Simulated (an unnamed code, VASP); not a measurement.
# Cross-check of WSeS between VASP and the unnamed code

Aim: how closely do two programs agree when they are given the same cell, functional and k mesh? The cell is taken from a series of runs on this material, whose earlier steps may have relaxed, scaled, displaced or heated it; both programs get it as it stands.

Program: the unnamed code. Level of theory: plane waves, with VASP 6.6.1 beside it; PBEsol. Results are calculated unless marked as measured.

## Step 1: Set-up

The cell holds 3 atoms: 1 W, 1 S and 1 Se. Its edges and angles: a = 3.175 Å, b = 3.175 Å, c = 30.400 Å, α = 90.0°, β = 90.0°, γ = 120.0°. Vacuum lies along c.

## Step 2: unnamed code: zone-centre phonons, PBEsol, pair 1

The unnamed code runs on its PAW soft_1 files.

Second derivatives magnify differences that forces hide, and they need a tight electronic threshold.

input.yaml

```yaml
crystal:
  lattice:
    - [3.1749262563, 0.0, 0.0]
    - [-1.5874631281, 2.7495667931, 0.0]
    - [0.0, 0.0, 30.4]
  atoms:
    - { symbol: W, position: [0.3333333333, 0.6666666667, 0.3297503199] }
    - { symbol: S, position: [0.6666666667, 0.3333333333, 0.3805867242] }
    - { symbol: Se, position: [0.6666666667, 0.3333333333, 0.2732155874] }
  periodic: [true, true, false]
kpoints:
  mp_grid: { grid: [12, 12, 1] }
hamiltonian:
  xc: pbesol
  pseudopotentials: { kind: paw, paw: { folder: soft_1 }, xc_functional: pbe }
scf:
  occupations: { method: fixed }
output:
  eigenvalues: true
phonons:
  method: dfpt
```

Command:

```console
$ dft run input.yaml --threads 4 --pin off --max-ram 16384MiB --backend cpu --events-out ev --progress --plain --runs-dir out
```

Numbers of over 12 decimals in the logs are rounded to 6 here.

Output:

```text
Engine: dft, aarch64-unknown-linux-gnu
Pseudopotentials: kind: paw
Pseudopotential: W, paw, valence charge 14, recommended cutoff 420 eV (normal), soft_1/W.paw
Pseudopotential: S, paw, valence charge 6, recommended cutoff 420 eV (normal), soft_1/S.paw
Pseudopotential: Se, paw, valence charge 16, recommended cutoff 420 eV (normal), soft_1/Se.paw
Functional definition: PBEsol
  exchange = pbesol_x
  correlation = pbesol_c
Crystal: 3 atoms, lattice volume = 265.382 Å³
Basis set: ecut = 420 eV, 5201 PW (Γ), exchange–correlation on 48×48×432 points (8 copies of the dense FFT grid, shifted against one another)
Bands: 22, of which v1, the nominal top of the filled ones, is band 18 counted from 1 (17 counted from 0)
Symmetry: 6 space group operations
k-points: 43 of 144 (irreducible under 2 space group operations, time reversal used)
Non-local potential: W, projectors of the file, l = 0: 3, l = 1: 2, l = 2: 2, l = 3: 1
Non-local potential: S, projectors of the file, l = 0: 2, l = 1: 2, l = 2: 1
Non-local potential: Se, projectors of the file, l = 0: 2, l = 1: 2, l = 2: 3, l = 3: 1
PAW form: soft (Blöchl's): semilocal exchange-correlation on the pseudo side does not see the compensation charge
PAW frozen core: W, regenerated for the run's functional, and the local potential with it (the file was generated under x = pbe(κ = 0.804, μ = 0.219515), c = pbe(β = 0.066725))
PAW frozen core: S, regenerated for the run's functional, and the local potential with it (the file was generated under x = pbe(κ = 0.804, μ = 0.219515), c = pbe(β = 0.066725))
PAW frozen core: Se, regenerated for the run's functional, and the local potential with it (the file was generated under x = pbe(κ = 0.804, μ = 0.219515), c = pbe(β = 0.066725))
PAW one-centre angular grid: W, 590 points (default); XC on 64 Gauss nodes
PAW one-centre angular grid: S, 110 points (default); XC on 64 Gauss nodes
PAW one-centre angular grid: Se, 590 points (default); XC on 64 Gauss nodes
Initial density: superposition of atomic densities (neutral atoms: chi_scale 0, normalization atom)
Initial wavefunctions: pseudopotential atomic-orbital guess
Functional: x = pbesol(κ = 0.804, μ = 0.123457), c = pbesol(β = 0.046)
SCF iter   1: F=—  HF=-16569.307127 eV  |F-HF|=—  |Δ(HF+E_count)|=         —  Δρ=1.80e-2  dr2=1.61e0  ethr=3.10e-3  ⟨swp⟩=7.2  Hψ=5520  notcnv=0  defer=74
preconditioner: auto → Resta (q_TF=auto, 1.956 Å⁻¹)  ε∞=2.2  [insulator: Δε(μ)=1.903 eV  Ē_g=8.916 eV  n_scr=18 (ndim 8)  ℏωp=9.7 eV  f_vac=0.762  ε∞_Penn≈2.2  vacuum switching on, ρ_ref=5.8e-3 e/Å³]
SCF iter   2: F=—  HF=-16569.018433 eV  |F-HF|=—  |Δ(HF+E_count)|=   2.89e-1  Δρ=1.03e-2  dr2=1.34e0  ethr=3.10e-3  ⟨swp⟩=4.7  Hψ=2219  notcnv=0  defer=84
SCF iter   3: F=—  HF=-16568.989524 eV  |F-HF|=—  |Δ(HF+E_count)|=   2.89e-2  Δρ=7.27e-3  dr2=1.24e0  ethr=3.10e-3  ⟨swp⟩=4.4  Hψ=1613  notcnv=0  defer=76
SCF iter   4: F=—  HF=-16568.869308 eV  |F-HF|=—  |Δ(HF+E_count)|=   1.20e-1  Δρ=2.37e-3  dr2=9.69e-3  ethr=3.10e-3  ⟨swp⟩=3.2  Hψ=1517  notcnv=0  defer=76
SCF iter   5: F=—  HF=-16568.880585 eV  |F-HF|=—  |Δ(HF+E_count)|=   1.13e-2  Δρ=1.25e-3  dr2=1.80e-2  ethr=2.69e-5  ⟨swp⟩=4.7  Hψ=2564  notcnv=0  defer=86
SCF iter   6: F=—  HF=-16568.877473 eV  |F-HF|=—  |Δ(HF+E_count)|=   3.11e-3  Δρ=3.32e-4  dr2=5.27e-4  ethr=2.69e-5  ⟨swp⟩=3.9  Hψ=1811  notcnv=0  defer=86
SCF iter   7: F=—  HF=-16568.877606 eV  |F-HF|=—  |Δ(HF+E_count)|=   1.33e-4  Δρ=3.05e-4  dr2=7.75e-4  ethr=1.47e-6  ⟨swp⟩=3.5  Hψ=2294  notcnv=0  defer=86
SCF iter   8: F=—  HF=-16568.877497 eV  |F-HF|=—  |Δ(HF+E_count)|=   1.10e-4  Δρ=9.42e-5  dr2=4.55e-5  ethr=1.47e-6  ⟨swp⟩=3.1  Hψ=1733  notcnv=0  defer=86
SCF iter   9: F=—  HF=-16568.877494 eV  |F-HF|=—  |Δ(HF+E_count)|=   2.21e-6  Δρ=2.31e-5  dr2=3.07e-6  ethr=1.26e-7  ⟨swp⟩=3.8  Hψ=2150  notcnv=0  defer=81
SCF iter  10: F=—  HF=-16568.877485 eV  |F-HF|=—  |Δ(HF+E_count)|=   9.08e-6  Δρ=1.08e-5  dr2=4.26e-7  ethr=8.52e-9  ⟨swp⟩=3.0  Hψ=1903  notcnv=0  defer=76
SCF iter  11: F=—  HF=-16568.877485 eV  |F-HF|=—  |Δ(HF+E_count)|=   6.52e-8  Δρ=3.07e-6  dr2=2.09e-8  ethr=1.18e-9  ⟨swp⟩=3.3  Hψ=1711  notcnv=0  defer=76
SCF iter  12: F=—  HF=-16568.877485 eV  |F-HF|=—  |Δ(HF+E_count)|=   2.33e-8  Δρ=1.32e-6  dr2=4.77e-8  ethr=5.81e-11  ⟨swp⟩=3.2  Hψ=2082  notcnv=0  defer=76
SCF iter  13: F=—  HF=-16568.877485 eV  |F-HF|=—  |Δ(HF+E_count)|=  4.95e-10  Δρ=7.58e-7  dr2=1.62e-9  ethr=5.81e-11  ⟨swp⟩=3.1  Hψ=1345  notcnv=0  defer=76
SCF iter  14: F=-16568.877485 eV  HF=-16568.877485 eV  |F-HF|=2.55e-10  |Δ(HF+E_count)|=  4.80e-10  Δρ=2.04e-7  dr2=8.32e-11  ethr=1.00e-12  ⟨swp⟩=18.8  Hψ=10897  notcnv=0
SCF 1 converged in 14 iterations: F = -16568.877485 eV  dr2 = 8.32e-11
  greatest PAW one-centre occupation: 1.000 electrons in one spin orbital (limit 2), on the Se atom at site 2 (counted from 0), in its partial waves of l = 2
DFPT response loops at Γ: preconditioner auto → none (the input reference at scf.mixing.eps_inf says where Resta's filter doesn't serve); β = 0.50; Broyden in place of MSR1
SCF converged after 14 iterations
Free energy (F): -16568.877485 eV
Harris-Foulkes:  -16568.877485 eV  (|F-HF|=2.55e-10)
Internal energy: -16568.877485 eV  (E = F + TS)
E sigma→0 (E₀):  -16568.877485 eV
Fermi energy:    -5.422399 eV
--- Per-component energies (eV) ---
  E_band       = -1143.226916
  E_kinetic    = 641.254677
  E_local      = -85345.972472  (includes V_loc(G=0)·N_el)
  E_nonlocal   = -340.659054
  E_hartree    = 42335.368317
  E_xc         = -439.776872
  E_vxc        = -405.724939  (∫ρ·V_xc dr)
  E_paw        = -11129.632262  (= ΣΔE_a)
  E_vpaw       = -362.861199  (= ΣTr[D̂ρ^β])
  E_aug_tail   = -0.000204  (compensation charges beyond the density's cutoff)
  E_ewald      = 37709.248125
  E_core_change = 1.292259  (= ΣΔE_core)
  E_smearing   = -0.000000  (= −TS)
  E_closure    = -0.000000  (closes the sum)
  Σ components = -16568.877485   (vs F -16568.877485, Δ=0.00e0)
--- Band table (eV; the first three rows and the last of 43) ---
  k-point 0: bands = [... 14 lower, -7.8524, -6.5522, -6.5522, -5.6899, -2.3078, -2.3078, -2.0354, -2.0354]
  k-point 1: bands = [... 14 lower, -7.9490, -6.7171, -6.6139, -5.7077, -2.5347, -2.4373, -2.2588, -2.0147]
  k-point 2: bands = [... 14 lower, -7.7900, -6.9966, -6.8436, -5.8943, -3.1975, -2.5205, -2.5076, -1.5921]
  k-point 42: bands = [... 14 lower, -9.0242, -8.7323, -7.3914, -5.9441, -3.1572, -2.1821, -2.0155, -0.3745]
--- Phonons (Γ-DFPT): 6 representative perturbations + reference, on 43 of 144 k-points (Σ response iterations 28) ---
  k mesh reduced under 2 symmetry operations, with k and −k counted as one. Each operation leaves every solved perturbation unchanged. A smaller set is not used because it would not reduce the number of displacements times k-points to solve
  ASR residual: 1.884e-4 → 0.000e0 eV/Å²; symmetrization residual: 7.933e-6 eV/Å²
  ASR residual per site (eV/Å²): 1.88e-4 6.65e-5 1.49e-4
  Γ frequencies (cm⁻¹): 0.00 0.00 0.00 203.52 203.52 281.69 334.21 334.21 422.84
  non-analytic LO–TO correction: not included (Born effective charges unavailable; polar crystals: no LO–TO splitting at Γ)
```

Wall time 69 s (4 threads of Arm Neoverse V1, shared host); peak memory 1.2 GiB.

The column dr2 measures how far the density is from self-consistency, as an energy; F and HF (Harris–Foulkes) agree once it is small.

(Continued in part 2 of 3.)

[Lines on the potential files, build, host, timing and source positions are cut from VASP's logs without a mark.]

[Logs are printed without paths, hosts, clocks, repeated set-up lines and the standing remarks that a program may print on its own settings, such as how far it seeks lower states.]

[Hosts, paths, dates, database ids (printed as entryN), source tags and the programs' standing remarks are cut or masked in the printed files.]

[VASP runs that did not converge can be left out without a line of their own.]
